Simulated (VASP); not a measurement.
**GW on BaTe: a test of the settings**

Aim: test the GW correction to the gap of BaTe. The starting structure is a measured crystal structure from the Crystallography Open Database. Cell and atoms stay as given.

Program: VASP 6.6.1. Level of theory: GW on LDA orbitals, with plane waves and PAW data sets made for GW. Results are calculated unless marked as measured.

The database entry behind the starting cell differs from later determinations by our own check (about 0.2 % short), so it need not match the best structure at ambient conditions.

**1. Set-up**

Symmetry: Fm-3m, No. 225, cubic system. Conventional cell: a = 6.986 Å, b = 6.986 Å, c = 6.986 Å, α = 90.00°, β = 90.00°, γ = 90.00°. Nearest to Ba lie 6 Te at 3.49 Å. Nearest to Te lie 6 Ba at 3.49 Å. Farther neighbours and most contacts between anions are not listed.

Structure file:

```xyz
2
Lattice="0.0000 3.4930 3.4930 3.4930 0.0000 3.4930 3.4930 3.4930 0.0000" Properties=species:S:1:pos:R:3 pbc="T T T"
Ba    0.0000    0.0000    0.0000
Te    3.4930    3.4930    3.4930
```

**2. G0W0 (response cutoff 100 eV, 3×3×3 mesh)**

It reads the orbitals and their derivatives (WAVECAR and WAVEDER) of a run with the empty bands, which follows a ground-state run; neither is shown.

File INCAR:

```
SYSTEM = BaTe
PREC = Accurate
ENCUT = 300
ISMEAR = 0
SIGMA = 0.01
LREAL = .FALSE.
GGA = CA
NBANDS = 196
ALGO = EVGW0
NELMGW = 1
ENCUTGW = 100
NOMEGA = 40
PRECFOCK = Fast
NBANDSGW = 16
LWAVE = .FALSE.
LCHARG = .FALSE.
```

File POSCAR:

```
BaTe
1.0
    0.0000000000      3.4930000000      3.4930000000
    3.4930000000      0.0000000000      3.4930000000
    3.4930000000      3.4930000000      0.0000000000
Ba Te
1 1
Direct
    0.0000000000      0.0000000000      0.0000000000
    0.5000000000      0.5000000000      0.5000000000
```

File KPOINTS:

```
Automatic mesh
0
Gamma
3 3 3
0 0 0
```

The projector-augmented-wave data sets are Ba_sv_GW and Te_GW (LDA family, release 64).

Started as:

```sh
mpirun -np 4 vasp_std
```

Log:

```text
[banner, memory and clock lines left out]
running    4 mpi-ranks, on    1 nodes
 distrk:  each k-point on    4 cores,    1 groups
 distr:  one band on    1 cores,    4 groups

 POSCAR found type information on POSCAR BaTe
 POSCAR found :  2 types and       2 ions
|                                                                             |
|           W    W    AA    RRRRR   N    N  II  N    N   GGGG   !!!           |
|           W    W   A  A   R    R  NN   N  II  NN   N  G    G  !!!           |
|           W    W  A    A  R    R  N N  N  II  N N  N  G       !!!           |
|           W WW W  AAAAAA  RRRRR   N  N N  II  N  N N  G  GGG   !            |
|           WW  WW  A    A  R   R   N   NN  II  N   NN  G    G                |
|           W    W  A    A  R    R  N    N  II  N    N   GGGG   !!!           |
|                                                                             |
|     The default for ENCUTGWSOFT is different in this version of VASP.       |
|     please manually set ENCUTGWSOFT =100 in the INCAR file.                 |
|                                                                             |

 LDA part: xc-table for (Slater(with rela. corr.)+CA(PZ))
 , standard interpolation
 found WAVECAR, reading the header
 POSCAR, INCAR and KPOINTS ok, starting setup
 FFT: planning ... GRIDC
 FFT: planning ... GRID_SOFT
 FFT: planning ... GRID
 reading WAVECAR
 the WAVECAR file was read successfully
 initial charge from wavefunction
 available memory per node:    178.62 GB, setting MAXMEM to    182909

 The Fermi energy was updated, please check that it is located mid-gap
 values below the HOMO (VB) or above the LUMO (CB) will cause erroneous energies
 E-fermi :   4.1613

 calculate exact exchange contribution
 the WAVEDER file was read successfully
energies w=
    0.000    0.000    0.710    0.000    1.416    0.000    2.114    0.000
    2.800    0.000    3.473    0.000    4.131    0.000    4.775    0.000
    5.404    0.000    6.021    0.000    6.627    0.000    7.224    0.000
    7.816    0.000    8.405    0.000    8.995    0.000    9.590    0.000
   10.193    0.000   10.810    0.000   11.446    0.000   12.105    0.000
   12.797    0.000   13.527    0.000   14.305    0.000   15.144    0.000
   16.058    0.000   17.065    0.000   18.187    0.000   19.456    0.000
   20.912    0.000   22.611    0.000   24.629    0.000   27.080    0.000
   30.131    0.000   34.047    0.000   39.263    0.000   46.561    0.000
   57.485    0.000   75.575    0.000  111.135    0.000  212.180    0.000
 responsefunction array rank=     204
 LDA part: xc-table for (Slater(with rela. corr.)+CA(PZ))
 , standard interpolation

 min. memory requirement per mpi rank    114.7 MB, per node    458.6 MB

 allocating  10 responsefunctions rank=   204
 shmem allocating  40 responsefunctions rank=   204
 response function shared by NCSHMEM nodes    1
 Doing           10  frequencies on each core in blocks of           40
NQ=   1    0.0000    0.0000    0.0000,
|.........|.........|.........|.........|.........|.........|.........|.........
 performed        106000 updates of chi_q(r,r)
[... 10 lines left out ...]
|.........|.........|.........|.........|.........|.........|.........|.........
 performed        769000 updates of chi_q(r,r)
 total number of BLAS operations        229.86 Gflops
 resolving degeneracies of screened two electron integrals

 calculate QP shifts <psi_nk| G(iteration)W_0 |psi_nk>: iteration 1
 entering main loop
```

The job ended after 23 s (4 MPI ranks of AMD EPYC 7R43, shared host; peak memory 0.61 GiB).

Lines that name or quote the potential files are left out of all logs, and their timing lines are given in words.

Parts of OUTCAR (step 2):

```text
ion  position               nearest neighbor table
   1  0.000  0.000  0.000-   2 3.49   2 3.49   2 3.49   2 3.49   2 3.49   2 3.49
   2  0.500  0.500  0.500-   1 3.49   1 3.49   1 3.49   1 3.49   1 3.49   1 3.49

  LATTYP: Found a face centered cubic cell.
 ALAT       =     6.9860000000

 Subroutine GETGRP returns: Found 48 space group operations
 (whereof 48 operations were pure point group operations)

The static configuration has the point symmetry O_h .

 Found      4 irreducible k-points:

   k-points           NKPTS =      4   k-points in BZ     NKDIM =     27   number of bands    NBANDS=    196

   dimension x,y,z NGX =    28 NGY =   28 NGZ =   28
   dimension x,y,z NGXF=    56 NGYF=   56 NGZF=   56

   ENCUT  =  300.0 eV  22.05 Ry    4.70 a.u.   6.98  6.98  6.98*2*pi/ulx,y,z

   NELECT =      16.0000    total number of electrons

  energy-cutoff  :      300.00
  volume of cell :       85.24
      direct lattice vectors                 reciprocal lattice vectors
     0.000000000  3.493000000  3.493000000    -0.143143430  0.143143430  0.143143430
     3.493000000  0.000000000  3.493000000     0.143143430 -0.143143430  0.143143430
     3.493000000  3.493000000  0.000000000     0.143143430  0.143143430 -0.143143430

 k-points in reciprocal lattice and weights: Automatic mesh
   0.00000000  0.00000000  0.00000000       0.037
   0.33333333  0.00000000  0.00000000       0.296
   0.33333333  0.33333333  0.00000000       0.222
  -0.33333333  0.33333333  0.00000000       0.444

 E-fermi :   4.1613

 QP shifts <psi_nk| G(iteration)W_0 |psi_nk>: iteration 1
 for sc-GW calculations column KS-energies equals QP-energies in previous step
 and V_xc(KS)=  KS-energies - (<T + V_ion + V_H > + <T+V_H+V_ion>^1  + <V_x>^1)
 k-point   1 :       0.0000    0.0000    0.0000
  band No.  KS-energies  QP-energies   sigma(KS)   V_xc(KS)     V^pw_x(r,r')   Z            occupation Imag(sigma)
    ...
      5      -6.2296      -6.7401     -12.0610     -11.3308     -17.1460       0.6990       2.0000       1.1779
      6       3.3216       2.7843     -11.3936     -10.6834     -12.7152       0.7566       2.0000       0.1520
      7       3.3216       2.7843     -11.3936     -10.6834     -12.7152       0.7566       2.0000       0.1520
      8       3.3216       2.7843     -11.3936     -10.6834     -12.7152       0.7566       2.0000       0.1520
      9       6.0836       6.7287      -7.2007      -8.0296      -3.5872       0.7782       0.0000      -0.1649
     10       6.1768       6.7842      -7.8716      -8.6630      -4.0007       0.7676       0.0000      -0.1901
     11       6.1768       6.7842      -7.8716      -8.6630      -4.0007       0.7676       0.0000      -0.1901
     12       6.1768       6.7842      -7.8716      -8.6630      -4.0007       0.7676       0.0000      -0.1901
    ...

 k-point   2 :       0.3333    0.0000    0.0000
  band No.  KS-energies  QP-energies   sigma(KS)   V_xc(KS)     V^pw_x(r,r')   Z            occupation Imag(sigma)
    ...
      5      -5.6467      -6.1316     -12.7583     -12.0835     -17.3715       0.7186       2.0000       0.9849
      6       1.4750       0.8636     -10.2464      -9.4177     -11.9153       0.7378       2.0000       0.2082
      7       2.4274       1.8595     -10.9727     -10.2132     -12.4256       0.7478       2.0000       0.1691
      8       2.4274       1.8595     -10.9727     -10.2132     -12.4256       0.7478       2.0000       0.1691
      9       6.5852       7.1391      -7.4331      -8.1533      -3.6130       0.7691       0.0000      -0.1937
     10       7.3560       8.0679      -8.2496      -9.1923      -4.0362       0.7552       0.0000      -0.2264
     11       7.3560       8.0679      -8.2496      -9.1923      -4.0362       0.7552       0.0000      -0.2264
     12       8.6091       9.2302      -8.3014      -9.1226      -4.2327       0.7564       0.0000      -0.2532
    ...

 k-point   3 :       0.3333    0.3333    0.0000
  band No.  KS-energies  QP-energies   sigma(KS)   V_xc(KS)     V^pw_x(r,r')   Z            occupation Imag(sigma)
    ...
      5      -5.9085      -6.3873     -12.3973     -11.7204     -17.2612       0.7075       2.0000       1.0845
      6       1.8275       1.1932     -10.7063      -9.8521     -12.4075       0.7425       2.0000       0.1969
      7       2.9754       2.4076     -11.2412     -10.4856     -12.6392       0.7514       2.0000       0.1574
      8       2.9754       2.4076     -11.2412     -10.4856     -12.6392       0.7514       2.0000       0.1574
      9       5.0009       5.4739      -7.3276      -7.9377      -3.7721       0.7752       0.0000      -0.1685
     10       7.3929       8.1341      -8.0343      -8.9983      -4.1263       0.7689       0.0000      -0.1902
     11       7.4855       8.2550      -9.1776     -10.1845      -5.2355       0.7643       0.0000      -0.1908
     12       8.5269       9.3925      -8.8507     -10.0118      -4.2988       0.7455       0.0000      -0.2792
    ...

 k-point   4 :      -0.3333    0.3333    0.0000
  band No.  KS-energies  QP-energies   sigma(KS)   V_xc(KS)     V^pw_x(r,r')   Z            occupation Imag(sigma)
    ...
      5      -5.7199      -6.1869     -12.6081     -11.9523     -17.3296       0.7121       2.0000       1.0236
      6       1.7369       1.1191     -10.4892      -9.6572     -12.1258       0.7425       2.0000       0.1961
      7       2.3585       1.7454     -10.8561     -10.0361     -12.3892       0.7476       2.0000       0.1705
      8       2.4154       1.8334     -11.0698     -10.2888     -12.5774       0.7453       2.0000       0.1725
      9       6.4138       6.9834      -7.7850      -8.5283      -3.9444       0.7664       0.0000      -0.1922
     10       7.7721       8.4830      -8.3603      -9.3008      -4.1911       0.7559       0.0000      -0.2366
     11       8.0277       8.8255      -8.4139      -9.4788      -3.9602       0.7493       0.0000      -0.2606
     12       8.1908       9.0375      -8.8895     -10.0007      -4.7491       0.7620       0.0000      -0.2120
    ...
```

G0W0 (response cutoff 100 eV, 3×3×3 mesh): the quasiparticle gap on this mesh is 2.690 eV, +1.010 eV from the LDA gap on the same points, with 196 bands.

**3. G0W0 (response cutoff 160 eV, 3×3×3 mesh)**

It reads the orbitals and their derivatives (WAVECAR and WAVEDER) of a run with the empty bands, which follows a ground-state run; neither is shown.

INCAR, as its differences from that of step 2:

```diff
@@ -7,6 +7,6 @@
 GGA = CA
-NBANDS = 196
+NBANDS = 392
 ALGO = EVGW0
 NELMGW = 1
-ENCUTGW = 100
+ENCUTGW = 160
 NOMEGA = 40
```

POSCAR is that of step 2.

KPOINTS is that of step 2.

Started as:

```sh
mpirun -np 4 vasp_std
```

Log:

```text
[banner, memory and clock lines left out]
running    4 mpi-ranks, on    1 nodes
[...]
|                                                                             |
|           W    W    AA    RRRRR   N    N  II  N    N   GGGG   !!!           |
|           W    W   A  A   R    R  NN   N  II  NN   N  G    G  !!!           |
|           W    W  A    A  R    R  N N  N  II  N N  N  G       !!!           |
|           W WW W  AAAAAA  RRRRR   N  N N  II  N  N N  G  GGG   !            |
|           WW  WW  A    A  R   R   N   NN  II  N   NN  G    G                |
|           W    W  A    A  R    R  N    N  II  N    N   GGGG   !!!           |
|                                                                             |
|     The default for ENCUTGWSOFT is different in this version of VASP.       |
|     please manually set ENCUTGWSOFT =160 in the INCAR file.                 |
|                                                                             |

 LDA part: xc-table for (Slater(with rela. corr.)+CA(PZ))
[...]
min. memory requirement per mpi rank    238.4 MB, per node    953.7 MB

 allocating  10 responsefunctions rank=   404
 shmem allocating  40 responsefunctions rank=   404
 response function shared by NCSHMEM nodes    1
 Doing           10  frequencies on each core in blocks of           40
NQ=   1    0.0000    0.0000    0.0000,
|.........|.........|.........|.........|.........|.........|.........|.........
 performed        216000 updates of chi_q(r,r)
[... 10 lines left out ...]
|.........|.........|.........|.........|.........|.........|.........|.........
 performed       1553000 updates of chi_q(r,r)
 total number of BLAS operations       1916.27 Gflops
 resolving degeneracies of screened two electron integrals

 calculate QP shifts <psi_nk| G(iteration)W_0 |psi_nk>: iteration 1
 entering main loop
[key lines of the parts left out:]
E-fermi :   4.1613
```

Wall time 60 s (4 MPI ranks); peak memory 1.2 GiB; 3.9 min of CPU time.

From OUTCAR (step 3):

```text
 QP shifts <psi_nk| G(iteration)W_0 |psi_nk>: iteration 1
 for sc-GW calculations column KS-energies equals QP-energies in previous step
 and V_xc(KS)=  KS-energies - (<T + V_ion + V_H > + <T+V_H+V_ion>^1  + <V_x>^1)
 k-point   1 :       0.0000    0.0000    0.0000
  band No.  KS-energies  QP-energies   sigma(KS)   V_xc(KS)     V^pw_x(r,r')   Z            occupation Imag(sigma)
    ...
      5      -6.2296      -6.9427     -12.3517     -11.3308     -17.1460       0.6984       2.0000       1.1315
      6       3.3216       2.6247     -11.6056     -10.6834     -12.7152       0.7558       2.0000       0.1400
      7       3.3216       2.6247     -11.6056     -10.6834     -12.7152       0.7558       2.0000       0.1400
      8       3.3216       2.6247     -11.6056     -10.6834     -12.7152       0.7558       2.0000       0.1400
      9       6.0836       6.6415      -7.3124      -8.0296      -3.5872       0.7779       0.0000      -0.1705
     10       6.1768       6.7065      -7.9723      -8.6630      -4.0007       0.7669       0.0000      -0.1884
     11       6.1768       6.7065      -7.9723      -8.6630      -4.0007       0.7669       0.0000      -0.1884
     12       6.1768       6.7065      -7.9723      -8.6630      -4.0007       0.7669       0.0000      -0.1884
    ...

[... 1 part as in an earlier step ...]

[... 2 further parts left out ...]
[key lines of the parts left out:]
E-fermi :   4.1613
```

G0W0 (response cutoff 160 eV, 3×3×3 mesh): the quasiparticle gap on this mesh is 2.789 eV, +1.110 eV from the LDA gap on the same points, with 392 bands.

**4. G0W0 (response cutoff 240 eV, 3×3×3 mesh)**

It reads the orbitals and their derivatives (WAVECAR and WAVEDER) of a run with the empty bands, which follows a ground-state run; neither is shown.

INCAR, as its differences from that of step 3:

```diff
@@ -7,6 +7,6 @@
 GGA = CA
-NBANDS = 392
+NBANDS = 720
 ALGO = EVGW0
 NELMGW = 1
-ENCUTGW = 160
+ENCUTGW = 240
 NOMEGA = 40
```

POSCAR is that of step 3.

KPOINTS is that of step 3.

Started as:

```sh
mpirun -np 4 vasp_std
```

Log:

```text
[banner, memory and clock lines left out]
running    4 mpi-ranks, on    1 nodes
[...]
|                                                                             |
|           W    W    AA    RRRRR   N    N  II  N    N   GGGG   !!!           |
|           W    W   A  A   R    R  NN   N  II  NN   N  G    G  !!!           |
|           W    W  A    A  R    R  N N  N  II  N N  N  G       !!!           |
|           W WW W  AAAAAA  RRRRR   N  N N  II  N  N N  G  GGG   !            |
|           WW  WW  A    A  R   R   N   NN  II  N   NN  G    G                |
|           W    W  A    A  R    R  N    N  II  N    N   GGGG   !!!           |
|                                                                             |
|     The default for ENCUTGWSOFT is different in this version of VASP.       |
|     please manually set ENCUTGWSOFT =240 in the INCAR file.                 |
|                                                                             |

 LDA part: xc-table for (Slater(with rela. corr.)+CA(PZ))
[...]
min. memory requirement per mpi rank    592.9 MB, per node   2371.7 MB

 allocating  10 responsefunctions rank=   748
 shmem allocating  40 responsefunctions rank=   748
 response function shared by NCSHMEM nodes    1
 Doing           10  frequencies on each core in blocks of           40
NQ=   1    0.0000    0.0000    0.0000,
|.........|.........|.........|.........|.........|.........|.........|.........
 performed        399000 updates of chi_q(r,r)
[... 8 lines left out ...]
 total number of BLAS operations       8464.99 Gflops
NQ=   4   -0.3333    0.3333    0.0000,
|.........|.........|.........|.........|.........|.........|.........|.........
 performed       2864000 updates of chi_q(r,r)
 total number of BLAS operations      12088.79 Gflops
 resolving degeneracies of screened two electron integrals

 calculate QP shifts <psi_nk| G(iteration)W_0 |psi_nk>: iteration 1
 entering main loop
[key lines of the parts left out:]
E-fermi :   4.1613
```

Wall time 3.2 min (4 MPI ranks); peak memory 2.6 GiB.

OUTCAR, selected parts (step 4):

```text
 QP shifts <psi_nk| G(iteration)W_0 |psi_nk>: iteration 1
 for sc-GW calculations column KS-energies equals QP-energies in previous step
 and V_xc(KS)=  KS-energies - (<T + V_ion + V_H > + <T+V_H+V_ion>^1  + <V_x>^1)
 k-point   1 :       0.0000    0.0000    0.0000
  band No.  KS-energies  QP-energies   sigma(KS)   V_xc(KS)     V^pw_x(r,r')   Z            occupation Imag(sigma)
    ...
      5      -6.2296      -7.0816     -12.5526     -11.3308     -17.1460       0.6973       2.0000       1.0643
      6       3.3216       2.5420     -11.7166     -10.6834     -12.7152       0.7545       2.0000       0.0800
      7       3.3216       2.5420     -11.7166     -10.6834     -12.7152       0.7545       2.0000       0.0800
      8       3.3216       2.5420     -11.7166     -10.6834     -12.7152       0.7545       2.0000       0.0800
      9       6.0836       6.5822      -7.3886      -8.0296      -3.5872       0.7779       0.0000      -0.2039
     10       6.1768       6.6683      -8.0232      -8.6630      -4.0007       0.7681       0.0000      -0.2342
     11       6.1768       6.6683      -8.0232      -8.6630      -4.0007       0.7681       0.0000      -0.2342
     12       6.1768       6.6683      -8.0232      -8.6630      -4.0007       0.7681       0.0000      -0.2342
    ...

[... 1 part as in an earlier step ...]

[... 2 further parts left out ...]
[key lines of the parts left out:]
E-fermi :   4.1613
```

G0W0 (response cutoff 240 eV, 3×3×3 mesh): the quasiparticle gap on this mesh is 2.841 eV, +1.162 eV from the LDA gap on the same points, with 720 bands.

**Rerun on a finer frequency grid**

VASP gave no warning about it, but the frequency grid of the run of step 4 is coarse. NOMEGA = 40 has to cover frequencies up to 282 eV, and near 10 eV its points are 0.61 eV apart. A coarse grid also brings a wide broadening, because the default CSHIFT goes as OMEGAMAX/NOMEGA, and that shifts the quasiparticle levels.

The rerun takes more frequencies, sets the end of the grid's dense part (OMEGAMAX), and fixes CSHIFT so that grid and broadening can be tested one at a time. After a fresh ground state and empty bands, the GW step runs with these changes:

```diff
-NOMEGA = 40
+NOMEGA = 384
+MAXMEM = 1400
+OMEGAMAX = 30
+CSHIFT = 0.2
```

MAXMEM only caps each rank's memory. Started by `mpirun -np 30 vasp_std`, it gives these band edges in OUTCAR:

```text
 k-point   1 :       0.0000    0.0000    0.0000
  band No.  KS-energies  QP-energies   sigma(KS)   V_xc(KS)     V^pw_x(r,r')   Z            occupation Imag(sigma)
    ...
      8       3.3216       2.5913     -11.6588     -10.6834     -12.7152       0.7488       2.0000       0.0156
    ...
 k-point   3 :       0.3333    0.3333    0.0000
  band No.  KS-energies  QP-energies   sigma(KS)   V_xc(KS)     V^pw_x(r,r')   Z            occupation Imag(sigma)
    ...
      9       5.0009       5.3470      -7.4880      -7.9377      -3.7721       0.7696       0.0000      -0.0534
```

One finer run alone wouldn't show convergence, so it is part of a series:

| run | NOMEGA | OMEGAMAX (eV) | CSHIFT (eV) | spacing near 10 eV (eV) | gap (eV) | wall time |
| --- | --- | --- | --- | --- | --- | --- |
| first run | 40 | default | default | 0.61 | 2.841 | 3.2 min |
| the same again | 40 | default | default | 0.61 | 2.841 | 70 s |
| test | 192 | 30 | 0.4 | 0.30 | 2.772 | 2.6 min |
| test | 192 | 30 | 0.2 | 0.30 | 2.756 | 2.7 min |
| rerun | 384 | 30 | 0.2 | 0.15 | 2.756 | 4.4 min |

Doubling the grid from 192 to 384 points moves the gap by under 1 meV. Halving the broadening from 0.4 to 0.2 eV moves it by 16 meV. That leaves about 0.02 eV of doubt from the frequency integration. The first run was on 4 MPI ranks of AMD EPYC 7R43 (Zen 3), shared host. The new runs used another build of VASP 6.6.1, on 30 MPI ranks of AMD EPYC (Zen 5) in a virtual machine, shared host.

Each of these GW runs was repeated in this way:

| run | first gap (eV) | rerun (eV) | change (eV) | direct gap (eV) | NOMEGA | last doubling (eV) | wall time, on various hosts |
| --- | --- | --- | --- | --- | --- | --- | --- |
| G0W0 on LDA, 196 bands, ENCUTGW 100 eV (step 2) | 2.690 | 2.617 | -0.073 | 3.066 → 2.995 | 40 → 384 | -0.001 | 23 s (4 ranks) → 38 s (4 ranks) |
| G0W0 on LDA, 392 bands, ENCUTGW 160 eV (step 3) | 2.789 | 2.708 | -0.081 | 3.156 → 3.078 | 40 → 384 | -0.001 | 60 s (4 ranks) → 88 s (14 ranks) |
| G0W0 on LDA, 720 bands, ENCUTGW 240 eV (step 4) | 2.841 | 2.756 | -0.085 | 3.203 → 3.122 | 40 → 384 | 0.000 | 3.2 min (4 ranks) → 4.4 min (30 ranks) |

The coarse grids put every gap too high, by 0.07 to 0.09 eV. The reruns' values replace them. Differences between these gaps change by up to 0.012 eV. Any other number above that rests on the quasiparticle levels is still that of the coarse grid. The reruns keep the bands, response cutoff and k mesh of the first, so they say nothing about convergence in those.

[end of part 1 of 2]

[Lines on the potential files, build, host, timing and source positions are cut from VASP's logs without a mark.]

[Logs are printed without paths, hosts, clocks, repeated set-up lines and the standing remarks that a program may print on its own settings, such as how far it seeks lower states.]

[Hosts, paths, dates, database ids (printed as entryN), source tags and the programs' standing remarks are cut or masked in the printed files.]
